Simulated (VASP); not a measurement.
Ge3N:

```xyz
4
Lattice="0.0000 3.4144 3.4144 3.4144 0.0000 3.4144 3.4144 3.4144 0.0000" Properties=species:S:1:pos:R:3 pbc="T T T"
Ge    0.0000    0.0000    0.0000
Ge    1.7072    1.7072    1.7072
Ge    5.1215    5.1215    5.1215
N     3.4144    3.4144    3.4144
```

The cell was built from a structure type or drawn by symmetry, and may not be a known phase.

```yaml
Program: VASP 6.6.1
Task: relaxation of cell and atoms
Functional: PBE
Potentials_or_basis: VASP PAW PBE potentials, release 64 (Ge_d, N)
Cutoff: 600 eV
k_mesh: 4 × 4 × 4
Occupations: gaussian, width 0.1 eV
Spin: no spin polarisation
```

At the start: pressure -12.8 GPa; volume 19.90 Å³/atom.

**Question.** Where does the relaxation end?

**Answer.** Over 3 steps the energy falls by 234.2 meV/atom and the volume is 15.35 Å³/atom (-22.9 %); space group Fm-3m (No. 225, to 0.1 Å) before and after.

Step by step:
| step | energy change (eV) | largest force (eV/Å) | pressure (GPa) | volume (Å³) |
| --- | --- | --- | --- | --- |
| 1 | 0.0000 | 0.0000 | -12.81 | 79.61 |
| 2 | -0.9287 | 0.0000 | -1.84 | 62.65 |
| 3 | -0.9368 | 0.0000 | -0.16 | 61.39 |

Final structure:
```xyz
4
Lattice="0.0000 3.1310 3.1310 3.1310 0.0000 3.1310 3.1310 3.1310 0.0000" Properties=species:S:1:pos:R:3 pbc="T T T"
Ge    0.0000    0.0000    0.0000
Ge    1.5655    1.5655    1.5655
Ge    4.6965    4.6965    4.6965
N     3.1310    3.1310    3.1310
```

Caveat: the k points lie up to 0.43 Å⁻¹ apart in the final cell; the volume moved by over 15 % at a fixed basis, so the end points are rough; the highest band isn't always empty, so the run may have too few bands.

Run time: the PBE cell relaxation behind this (4 atoms in its input) took 2.3 min (wall time) on one MPI rank of Intel Xeon 8259CL. The command was `mpirun -np 1 vasp_std > vasp.out`. The host was shared with other jobs.

Follow-up:

The output of the VASP run above holds a warning:

```
Your highest band is occupied at some k-points! Unless you are
performing a calculation for an insulator or semiconductor, without
unoccupied bands, you have included TOO FEW BANDS!! Please increase
the parameter NBANDS in file INCAR to ensure that the highest band
is unoccupied at all k-points. It is always recommended to include
a few unoccupied bands to accelerate the convergence of
molecular-dynamics runs (even for insulators or semiconductors),
since the presence of unoccupied bands improves wavefunction
prediction and helps to suppress 'band-crossings'.
```

With 28 bands the highest one wasn't always empty. A run without an empty band can't tell whether further states should be occupied, and if they should, its results are off.

The run was repeated with this line in the INCAR, and nothing else changed:

```
NBANDS = 40
```

The warning no longer appears.

|  | first run | second run |
| --- | --- | --- |
| relaxed volume per atom (Å³) | 15.35 | 15.35 |

Here the values hardly move, which could only be known by checking.

Both runs used VASP 6.6.1, the later one in a build with local bug fixes. The second took 119 s on one core of an Intel Xeon Platinum 8375C, on a shared host.
